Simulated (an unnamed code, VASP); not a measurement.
**Cross-check of Mo2C between VASP and the unnamed code**

One calculation is typed for both programs; each brings its own data sets. How far apart do they land? The cell is taken from a series of runs on this material, whose earlier steps may have relaxed, scaled, displaced or heated it; both programs get it as it stands.

Main program and level: unnamed code; plane waves, with VASP 6.6.1 beside it; PBEsol.

### Step 1. Starting point

The cell holds 3 atoms: 1 C and 2 Mo. Its edges and angles: a = 3.049 Å, b = 2.982 Å, c = 28.600 Å, α = 90.0°, β = 90.0°, γ = 120.7°. Vacuum lies along c.

### Step 2. VASP: zone-centre phonons, PBEsol

Second derivatives magnify differences that forces hide, and they need a tight electronic threshold.

Lines of VASP's logs that name or quote its potential files are left out.

INCAR

```
SYSTEM = Mo2C
PREC = Accurate
ENCUT = 600
EDIFF = 1E-08
NELM = 120
ISMEAR = 1
SIGMA = 0.2
LREAL = .FALSE.
ALGO = Normal
GGA = PS
NBANDS = 22
LASPH = .TRUE.
LORBIT = 11
LWAVE = .FALSE.
LCHARG = .FALSE.
ISIF = 2
LDIPOL = .TRUE.
IDIPOL = 3
DIPOL = 0.5 0.5 0.35
LVHAR = .TRUE.
IBRION = 8
GGA_COMPAT = .FALSE.
NELMDL = -8
KPAR = 2
```

POSCAR

```
Mo2C
1.0
    3.0486958949      0.0000000000      0.0000000000
   -1.5243479474      2.5633476634      0.0000000000
    0.0000000000      0.0000000000     28.6000000000
C Mo
1 2
Direct
    0.0000000000      0.0000000000      0.3496503497
    0.3330056021      0.6660112042      0.3892134346
    0.6669943979      0.3339887958      0.3100872648
```

KPOINTS

```
Automatic mesh
0
Gamma
18 18 1
0 0 0
```

Potentials, in the order of the species: C and Mo_sv (PBE family, release 64).

Command:

```sh
$ mpirun -np 2 vasp_std
```

Numbers of over 12 decimals in the logs are rounded to 6 here.

The program printed:

```text
[banner, memory and clock lines left out]
running    2 mpi-ranks, on    1 nodes
 distrk:  each k-point on    1 cores,    2 groups
 distr:  one band on    1 cores,    1 groups

 POSCAR found type information on POSCAR C Mo
 POSCAR found :  2 types and       3 ions
|                                                                             |
|               ----> ADVICE to this user running VASP <----                  |
|                                                                             |
|     You enforced a specific xc type in the INCAR file but a different       |
|     [... a line on the potential file left out ...]
|     I HOPE YOU KNOW WHAT YOU ARE DOING!                                     |
|                                                                             |

 LDA part: xc-table for (Slater+PW92), standard interpolation
 POSCAR, INCAR and KPOINTS ok, starting setup
 FFT: planning ... GRIDC
 FFT: planning ... GRID_SOFT
 FFT: planning ... GRID
 WAVECAR not read
 entering main loop
       N       E                     dE             d eps       ncg     rms          rms(c)
DAV:   1     0.281570972979E+03    0.28157E+03   -0.19141E+04  5420   0.130E+03
DAV:   2    -0.196988229642E+02   -0.30127E+03   -0.29046E+03  5276   0.334E+02
DAV:   3    -0.353875055490E+02   -0.15689E+02   -0.14994E+02  5000   0.679E+01
DAV:   4    -0.359354852440E+02   -0.54798E+00   -0.53728E+00  5148   0.115E+01
DAV:   5    -0.359515468680E+02   -0.16062E-01   -0.16032E-01  4950   0.173E+00
DAV:   6    -0.359522927855E+02   -0.74592E-03   -0.74576E-03  5468   0.311E-01
DAV:   7    -0.359522999768E+02   -0.71912E-05   -0.71906E-05  5024   0.321E-02
DAV:   8    -0.359523001158E+02   -0.13907E-06   -0.13874E-06  5466   0.421E-03    0.373E+01
DAV:   9    -0.308451975459E+02    0.51071E+01   -0.27630E+01  4388   0.340E+01    0.690E+00
DAV:  10    -0.306748760299E+02    0.17032E+00   -0.11758E+00  4670   0.814E+00    0.468E+00
DAV:  11    -0.306293278847E+02    0.45548E-01   -0.18971E-01  4922   0.241E+00    0.467E-01
DAV:  12    -0.306253731188E+02    0.39548E-02   -0.17972E-02  4824   0.701E-01    0.207E-01
DAV:  13    -0.306251737916E+02    0.19933E-03   -0.19446E-03  5026   0.339E-01    0.875E-02
DAV:  14    -0.306254614926E+02   -0.28770E-03   -0.18788E-04  5268   0.635E-02    0.447E-02
[...]
DAV:  21    -0.306268988385E+02   -0.60803E-05   -0.69868E-08  4348   0.919E-04    0.619E-04
DAV:  22    -0.306269131610E+02   -0.14322E-04   -0.87094E-07  3876   0.157E-03    0.367E-04
DAV:  23    -0.306269185054E+02   -0.53444E-05   -0.19009E-07  3954   0.886E-04    0.310E-04
DAV:  24    -0.306269206770E+02   -0.21716E-05   -0.69828E-08  3974   0.576E-04    0.651E-05
DAV:  25    -0.306269211939E+02   -0.51696E-06   -0.98367E-09  3398   0.207E-04    0.246E-05
DAV:  26    -0.306269213354E+02   -0.14149E-06   -0.23872E-09  3174   0.114E-04    0.174E-05
DAV:  27    -0.306269213665E+02   -0.31054E-07   -0.28498E-10  3060   0.669E-05    0.685E-06
DAV:  28    -0.306269213694E+02   -0.28863E-08    0.28280E-10  2980   0.441E-05
   1 F= -.30626921E+02 E0= -.30626240E+02  d E =-.204420E-02
 Linear response reoptimize wavefunctions to high precision
DAV:   1    -0.306269213685E+02    0.87266E-09    0.41961E-10  3214   0.226E-05
DAV:   2    -0.306269213685E+02   -0.18190E-10    0.46064E-10  2824   0.917E-06
 Linear response DOF=           6
 Linear response progress:
  Degree of freedom:   1/  6
       N       E                     dE             d eps       ncg     rms          rms(c)
RMM:   1    -0.127168064188E+00   -0.12717E+00    0.14176E-02  8671   0.186E+00
RMM:   2    -0.116096968710E+00    0.11071E-01   -0.12725E-02  6185   0.464E-01    0.303E-01
RMM:   3    -0.116471843035E+00   -0.37487E-03   -0.17277E-03  6211   0.190E-01    0.163E-01
RMM:   4    -0.117355538431E+00   -0.88370E-03   -0.80580E-04  6355   0.136E-01    0.198E-02
RMM:   5    -0.117228914091E+00    0.12662E-03   -0.48298E-05  6583   0.377E-02    0.476E-03
RMM:   6    -0.117223147111E+00    0.57670E-05   -0.55308E-06  7434   0.927E-03    0.193E-03
RMM:   7    -0.117216177888E+00    0.69692E-05   -0.37326E-07  6478   0.249E-03    0.391E-04
RMM:   8    -0.117221313401E+00   -0.51355E-05   -0.50919E-08  7222   0.935E-04    0.162E-04
RMM:   9    -0.117221726801E+00   -0.41340E-06   -0.28386E-09  7381   0.283E-04    0.223E-05
[...]
RMM:   5    -0.117687691229E+00    0.10745E-02   -0.62771E-04  6135   0.122E-01    0.182E-02
RMM:   6    -0.117566797736E+00    0.12089E-03   -0.42667E-05  6605   0.333E-02    0.588E-03
RMM:   7    -0.117567819967E+00   -0.10222E-05   -0.57416E-06  7453   0.864E-03    0.360E-03
RMM:   8    -0.117568900909E+00   -0.10809E-05   -0.55661E-07  6047   0.355E-03    0.892E-04
RMM:   9    -0.117568411789E+00    0.48912E-06   -0.12687E-07  6622   0.118E-03    0.167E-04
RMM:  10    -0.117568838813E+00   -0.42702E-06   -0.28568E-08  7623   0.372E-04    0.936E-05
RMM:  11    -0.117569258962E+00   -0.42015E-06   -0.27021E-09  6935   0.883E-05    0.388E-05
RMM:  12    -0.117569382879E+00   -0.12392E-06   -0.39721E-09  6791   0.402E-05    0.753E-06
RMM:  13    -0.117569385848E+00   -0.29695E-08    0.14817E-09  6769   0.176E-05    0.368E-06
 first order change of Fermi-energy   0.28052E-02
 force on displaced ion       1 direction 2 :  -0.000 -18.729  -1.343
 Linear response progress:
[...]
RMM:  21    -0.138119806337E+00   -0.13301E-06   -0.56403E-10  6723   0.132E-05    0.222E-06
RMM:  22    -0.138119855828E+00   -0.49491E-07   -0.75105E-09  5944   0.610E-06    0.632E-07
RMM:  23    -0.138119871681E+00   -0.15853E-07    0.42902E-09  6009   0.481E-06    0.262E-07
RMM:  24    -0.138119875871E+00   -0.41898E-08   -0.73624E-10  4517   0.418E-06    0.885E-08
 first order change of Fermi-energy  -0.23251E-01
 force on displaced ion       1 direction 3 :  -0.000  -1.318   0.449
 Linear response progress:
  Degree of freedom:   4/  6
       N       E                     dE             d eps       ncg     rms          rms(c)
RMM:   1    -0.762912922926E+00   -0.76291E+00    0.37305E+00  7385   0.208E+01
RMM:   2    -0.555317791456E+00    0.20760E+00   -0.30732E-01 10467   0.398E+00    0.216E-01
RMM:   3    -0.554295834159E+00    0.10220E-02   -0.11116E-02 14593   0.612E-01    0.127E-01
RMM:   4    -0.552960612016E+00    0.13352E-02   -0.17328E-03 15643   0.223E-01    0.384E-02
RMM:   5    -0.552883276573E+00    0.77335E-04   -0.30354E-04 16543   0.779E-02    0.254E-02
RMM:   6    -0.552896841839E+00   -0.13565E-04   -0.10327E-04 14906   0.359E-02    0.931E-03
RMM:   7    -0.552997490638E+00   -0.10065E-03   -0.23911E-05 14356   0.197E-02    0.285E-03
RMM:   8    -0.553069232503E+00   -0.71742E-04   -0.16239E-05 14544   0.105E-02    0.954E-04
RMM:   9    -0.553078452371E+00   -0.92199E-05   -0.77652E-06 16232   0.452E-03    0.227E-04
RMM:  10    -0.553078607176E+00   -0.15481E-06   -0.48785E-06 16070   0.237E-03    0.144E-04
RMM:  11    -0.553078381672E+00    0.22550E-06   -0.33509E-06 16684   0.143E-03    0.643E-05
RMM:  12    -0.553079068036E+00   -0.68636E-06   -0.18436E-06 15392   0.919E-04    0.307E-05
RMM:  13    -0.553079813018E+00   -0.74498E-06   -0.12512E-06 15978   0.588E-04    0.267E-05
RMM:  14    -0.553080269892E+00   -0.45687E-06   -0.79212E-07 15829   0.383E-04    0.222E-05
RMM:  15    -0.553080389090E+00   -0.11920E-06   -0.48891E-07 17220   0.244E-04    0.264E-05
 first order change of Fermi-energy  -0.56759E-03
 force on displaced ion       2 direction 1 :  -8.160   0.024   0.003
 Linear response progress:
  Degree of freedom:   5/  6
       N       E                     dE             d eps       ncg     rms          rms(c)
RMM:   1    -0.758860897211E+00   -0.75886E+00    0.37649E+00  4101   0.208E+01
RMM:   2    -0.551402807562E+00    0.20746E+00   -0.30876E-01  5829   0.399E+00    0.224E-01
RMM:   3    -0.550262401986E+00    0.11404E-02   -0.11183E-02  8000   0.623E-01    0.132E-01
RMM:   4    -0.548924761511E+00    0.13376E-02   -0.17596E-03  8554   0.229E-01    0.579E-02
RMM:   5    -0.549033151718E+00   -0.10839E-03   -0.60845E-04  7767   0.112E-01    0.913E-02
RMM:   6    -0.548796022491E+00    0.23713E-03   -0.18524E-04  7290   0.661E-02    0.727E-03
RMM:   7    -0.548890572586E+00   -0.94550E-04   -0.26997E-05  8530   0.244E-02    0.294E-03
RMM:   8    -0.548923584414E+00   -0.33012E-04   -0.58370E-06  8447   0.785E-03    0.188E-03
RMM:   9    -0.548974399239E+00   -0.50815E-04   -0.64255E-06  7503   0.523E-03    0.640E-04
RMM:  10    -0.548967339132E+00    0.70601E-05   -0.31398E-06  8096   0.235E-03    0.211E-04
RMM:  11    -0.548966359679E+00    0.97945E-06   -0.18287E-06  9340   0.124E-03    0.950E-05
RMM:  12    -0.548966748393E+00   -0.38871E-06   -0.12343E-06  8570   0.701E-04    0.491E-05
RMM:  13    -0.548967312137E+00   -0.56374E-06   -0.56463E-07  8574   0.436E-04    0.323E-05
RMM:  14    -0.548968129921E+00   -0.81778E-06   -0.49336E-07  8308   0.292E-04    0.131E-05
RMM:  15    -0.548968628801E+00   -0.49888E-06   -0.13491E-07  8569   0.191E-04    0.107E-05
RMM:  16    -0.548968534853E+00    0.93947E-07   -0.16440E-07  8864   0.113E-04    0.359E-06
RMM:  17    -0.548968677910E+00   -0.14306E-06   -0.58294E-08  7866   0.823E-05    0.463E-06
RMM:  18    -0.548968594634E+00    0.83276E-07   -0.53284E-08  7940   0.532E-05    0.120E-06
RMM:  19    -0.548968602057E+00   -0.74223E-08   -0.31688E-08  8228   0.365E-05    0.970E-07
 first order change of Fermi-energy  -0.58731E-01
 force on displaced ion       2 direction 2 :  -0.000 -10.281  -0.125
 Linear response progress:
  Degree of freedom:   6/  6
       N       E                     dE             d eps       ncg     rms          rms(c)
RMM:   1    -0.105296380087E+01   -0.10530E+01    0.37730E+00  4928   0.206E+01
RMM:   2    -0.877244125213E+00    0.17572E+00   -0.30921E-01  6016   0.408E+00    0.154E+00
RMM:   3    -0.188071794923E+01   -0.10035E+01   -0.11431E+00  7591   0.421E+00    0.604E+00
RMM:   4    -0.755881225736E+00    0.11248E+01   -0.47021E-01  8166   0.299E+00    0.722E-01
RMM:   5    -0.746932487147E+00    0.89487E-02   -0.62047E-02  8997   0.919E-01    0.171E-01
RMM:   6    -0.747436650058E+00   -0.50416E-03   -0.90244E-03  8670   0.389E-01    0.528E-02
RMM:   7    -0.747659695938E+00   -0.22305E-03   -0.17569E-03  9058   0.161E-01    0.230E-02
RMM:   8    -0.747687974235E+00   -0.28278E-04   -0.38322E-04  8027   0.726E-02    0.114E-02
RMM:   9    -0.747745437469E+00   -0.57463E-04   -0.46730E-05  8830   0.337E-02    0.691E-03
RMM:  10    -0.747814500321E+00   -0.69063E-04   -0.10544E-05  7888   0.183E-02    0.503E-03
RMM:  11    -0.747884736124E+00   -0.70236E-04    0.71028E-06  8179   0.111E-02    0.181E-03
RMM:  12    -0.747904370062E+00   -0.19634E-04    0.21487E-06  7726   0.723E-03    0.131E-03
RMM:  13    -0.747908596891E+00   -0.42268E-05    0.49661E-06  7640   0.450E-03    0.653E-04
RMM:  14    -0.747895977680E+00    0.12619E-04    0.39885E-06  8325   0.324E-03    0.916E-04
[...]
RMM:  20    -0.747861297203E+00   -0.10228E-05    0.28097E-07  7887   0.156E-04    0.208E-05
RMM:  21    -0.747861920212E+00   -0.62301E-06    0.19953E-07  8010   0.947E-05    0.185E-05
RMM:  22    -0.747863291122E+00   -0.13709E-05    0.11133E-07  7965   0.977E-05    0.165E-05
RMM:  23    -0.747863846217E+00   -0.55510E-06    0.45893E-08  8024   0.499E-05    0.854E-06
RMM:  24    -0.747864289208E+00   -0.44299E-06    0.42117E-08  7661   0.298E-05    0.394E-06
RMM:  25    -0.747864372133E+00   -0.82925E-07    0.30663E-08  7811   0.243E-05    0.109E-06
RMM:  26    -0.747864387944E+00   -0.15811E-07    0.14648E-08  7546   0.174E-05    0.964E-07
RMM:  27    -0.747864388509E+00   -0.56550E-09    0.14236E-08  6977   0.134E-05    0.776E-07
 first order change of Fermi-energy  -0.80349E+00
 force on displaced ion       2 direction 3 :  -0.000  -0.146 -46.544
 Linear response finished
```

From OUTCAR (step 2):

```text
ion  position               nearest neighbor table
   1  0.000  0.000  0.350-   3 2.05   2 2.05   3 2.08   2 2.08   3 2.08   2 2.08
   2  0.333  0.666  0.389-   1 2.05   1 2.08   1 2.08   3 2.84   3 2.86   3 2.86
   3  0.667  0.334  0.310-   1 2.05   1 2.08   1 2.08   2 2.84   2 2.86   2 2.86

  LATTYP: Found a base centered orthorhombic cell.
 ALAT       =     3.0486958949
 B/A-ratio  =     1.6816027257
 C/A-ratio  =     9.3810602913

 Subroutine GETGRP returns: Found  4 space group operations
 (whereof  2 operations were pure point group operations)

The static configuration has the point symmetry C_1h.
 The point group associated with its full space group is C_2h.

 Found     91 irreducible k-points:

   k-points           NKPTS =     91   k-points in BZ     NKDIM =     91   number of bands    NBANDS=     22

   dimension x,y,z NGX =    24 NGY =   24 NGZ =  240
   dimension x,y,z NGXF=    48 NGYF=   48 NGZF=  480

   ENCUT  =  600.0 eV  44.10 Ry    6.64 a.u.   6.09  5.96 57.12*2*pi/ulx,y,z

   NELECT =      32.0000    total number of electrons

 k-points in reciprocal lattice and weights: Automatic mesh
   0.00000000  0.00000000  0.00000000       0.003
   0.05555556  0.00000000  0.00000000       0.012
   0.11111111  0.00000000  0.00000000       0.012
   0.16666667  0.00000000  0.00000000       0.012
   0.22222222  0.00000000  0.00000000       0.012
   0.27777778  0.00000000  0.00000000       0.012
   0.33333333  0.00000000  0.00000000       0.012
   0.38888889  0.00000000  0.00000000       0.012
   0.44444444  0.00000000  0.00000000       0.012
[...]
0.11111111  0.44444444  0.00000000       0.006
   0.00000000  0.50000000  0.00000000       0.003

 dipolmoment           0.000000      0.000000     -0.000000 electrons x Angstroem

 average (electrostatic) potential at core
       1 -57.8044       2 -83.7792       3 -83.7792

  Total       -1.8174431      0.3284180      0.0391585      0.0000000     -0.0028168     -0.0000000
  in kB      -13.0281802      2.3542356      0.2807041      0.0000000     -0.0201917     -0.0000000
  external PRESSURE =      -3.4644135 kB  Pullay stress =       0.0000000 kB

  energy-cutoff  :      600.00
  volume of cell :      223.51
      direct lattice vectors                 reciprocal lattice vectors
     3.048695895  0.000000000  0.000000000     0.328009101  0.195057427  0.000000000
    -1.524347947  2.563347663  0.000000000     0.000000000  0.390114854  0.000000000
     0.000000000  0.000000000 28.600000000     0.000000000  0.000000000  0.034965035

 POSITION                                       TOTAL-FORCE (eV/Angst)
 -----------------------------------------------------------------------------------
      0.00000      0.00000     10.00000        -0.000000      0.000000      0.000000
      0.00000      1.70722     11.13150        -0.000000     -0.001353      0.037491
      1.52435      0.85613      8.86850         0.000000      0.001353     -0.037491
 -----------------------------------------------------------------------------------
    total drift:                                0.000000     -0.000000     -0.000040

 Eigenvectors and eigenvalues of the dynamical matrix
 ----------------------------------------------------

   1 f  =   21.683407 THz   136.240862 2PiTHz  723.280590 cm-1    89.675324 meV
             X         Y         Z           dx          dy          dz
      0.000000  0.000000 10.000000     0.000000    0.323175    0.581610
      0.000000  1.707218 11.131504    -0.000000   -0.057173   -0.524762
      1.524348  0.856129  8.868496    -0.000000   -0.057173   -0.524762

   2 f  =   19.931992 THz   125.236400 2PiTHz  664.859694 cm-1    82.432059 meV
             X         Y         Z           dx          dy          dz
      0.000000  0.000000 10.000000    -0.000000   -0.914369    0.184272
      0.000000  1.707218 11.131504     0.000000    0.161721   -0.197060
      1.524348  0.856129  8.868496     0.000000    0.161721   -0.197060

   3 f  =   18.505230 THz   116.271790 2PiTHz  617.268035 cm-1    76.531448 meV
             X         Y         Z           dx          dy          dz
      0.000000  0.000000 10.000000    -0.970070    0.000000   -0.000000
      0.000000  1.707218 11.131504     0.171705   -0.000000    0.000000
      1.524348  0.856129  8.868496     0.171705   -0.000000    0.000000

   4 f  =    7.410480 THz    46.561421 2PiTHz  247.187014 cm-1    30.647270 meV
             X         Y         Z           dx          dy          dz
      0.000000  0.000000 10.000000     0.000000    0.000000    0.000000
      0.000000  1.707218 11.131504     0.000000    0.029780   -0.706479
      1.524348  0.856129  8.868496    -0.000000   -0.029780    0.706479

   5 f  =    5.337598 THz    33.537119 2PiTHz  178.043116 cm-1    22.074523 meV
             X         Y         Z           dx          dy          dz
      0.000000  0.000000 10.000000    -0.000000   -0.000000    0.000000
      0.000000  1.707218 11.131504    -0.000000   -0.706479   -0.029780
      1.524348  0.856129  8.868496     0.000000    0.706479    0.029780

   6 f  =    4.624165 THz    29.054485 2PiTHz  154.245536 cm-1    19.124001 meV
             X         Y         Z           dx          dy          dz
      0.000000  0.000000 10.000000     0.000000    0.000000    0.000000
      0.000000  1.707218 11.131504     0.707107   -0.000000   -0.000000
      1.524348  0.856129  8.868496    -0.707107    0.000000    0.000000

   7 f/i=    0.001110 THz     0.006971 2PiTHz    0.037010 cm-1     0.004589 meV
             X         Y         Z           dx          dy          dz
      0.000000  0.000000 10.000000    -0.000000    0.242658   -0.000007
      0.000000  1.707218 11.131504    -0.000000    0.685973   -0.000020
      1.524348  0.856129  8.868496    -0.000000    0.685973   -0.000020

   8 f/i=    0.002204 THz     0.013850 2PiTHz    0.073529 cm-1     0.009116 meV
             X         Y         Z           dx          dy          dz
      0.000000  0.000000 10.000000     0.242827    0.000000   -0.000000
      0.000000  1.707218 11.131504     0.685943    0.000000   -0.000000
      1.524348  0.856129  8.868496     0.685943    0.000000   -0.000000

   9 f/i=   17.011531 THz   106.886602 2PiTHz  567.443598 cm-1    70.354008 meV
             X         Y         Z           dx          dy          dz
      0.000000  0.000000 10.000000     0.000000    0.024570   -0.792322
      0.000000  1.707218 11.131504    -0.000000   -0.004362   -0.431036
      1.524348  0.856129  8.868496    -0.000000   -0.004362   -0.431036

 ELASTIC MODULI CONTR FROM IONIC RELAXATION (kBar)
 Direction    XX          YY          ZZ          XY          YZ          ZX
 --------------------------------------------------------------------------------
 XX        -292.4169   -279.9460   -316.5607     -0.0000    -21.9281     -0.0000
 YY        -279.9460   -269.0311   -305.8034     -0.0000     -9.4335     -0.0000
 ZZ        -316.5607   -305.8034   -350.0461     -0.0000      7.2234      0.0000
 XY          -0.0000     -0.0000     -0.0000     -9.2966     -0.0000    -35.9570
 YZ         -21.9281     -9.4335      7.2234     -0.0000   -132.1053     -0.0000
 ZX          -0.0000     -0.0000      0.0000    -35.9570     -0.0000   -139.0735
 --------------------------------------------------------------------------------

 vacuum level on the upper side and lower side of the slab         2.892         2.892
```

Energies printed during the response cycles are not total energies of the cell. The PAW data sets were made with PBE, which is usual practice but a small mismatch for other functionals.

### A fault in the set-up: the dipole correction in a response run

The input of VASP's phonon run in step 2 combines linear response (IBRION = 8) with the dipole correction (LDIPOL). VASP doesn't warn of that, but in this version the combination can spoil the modes that move atoms along the normal. The modes show it: a free slab can be moved in any direction at no cost, so three of them must be zero, yet only two lie within 10 cm⁻¹ of zero.

The rerun leaves the dipole correction out. Changes to INCAR:

```diff
-LDIPOL = .TRUE.
-IDIPOL = 3
-DIPOL = 0.5 0.5 0.35
-LVHAR = .TRUE.
-KPAR = 2
+KPAR = 16
```

KPAR shares the k points among the ranks. The runs side by side:

| run | LDIPOL |
| --- | --- |
| first run | on |
| rerun | off |
| finite displacements | on |

The modes in cm⁻¹, with imaginary ones negative and each column sorted, so that a row need not be the same vibration throughout:

| no. | first run | rerun | finite displacements |
| --- | --- | --- | --- |
| 1 | -567.4 | -0.2 | 0.0 |
| 2 | -0.1 | 0.0 | 0.0 |
| 3 | 0.0 | 0.0 | 0.0 |
| 4 | 154.2 | 153.9 | 154.0 |
| 5 | 178.0 | 178.0 | 177.8 |
| 6 | 247.2 | 247.4 | 247.3 |
| 7 | 617.3 | 617.2 | 617.2 |
| 8 | 664.9 | 632.6 | 632.5 |
| 9 | 723.3 | 686.5 | 686.4 |

Finite displacements (IBRION = 6) are an independent check, and do work with the dipole correction. Row by row, the rerun and that check differ by at most 0.3 cm⁻¹. The first run was on 2 MPI ranks of Intel Xeon 6975P-C (Granite Rapids), shared host. The new runs used another build of VASP 6.6.1, on 16 MPI ranks of AMD EPYC (Zen 3) in a virtual machine, shared host.

Row by row, the first run and the rerun differ most at no. 1 (-567.4 against -0.2 cm⁻¹), no. 8 (664.9 against 632.6 cm⁻¹) and no. 9 (723.3 against 686.5 cm⁻¹). These values supersede the first ones. Other numbers and conclusions above still rest on the first settings, and may be off too.

(Part 1 of 2 ends here.)

[Lines on the potential files, build, host, timing and source positions are cut from VASP's logs without a mark.]

[Logs are printed without paths, hosts, clocks, repeated set-up lines and the standing remarks that a program may print on its own settings, such as how far it seeks lower states.]

[Hosts, paths, dates, database ids (printed as entryN), source tags and the programs' standing remarks are cut or masked in the printed files.]

[VASP runs that did not converge can be left out without a line of their own.]
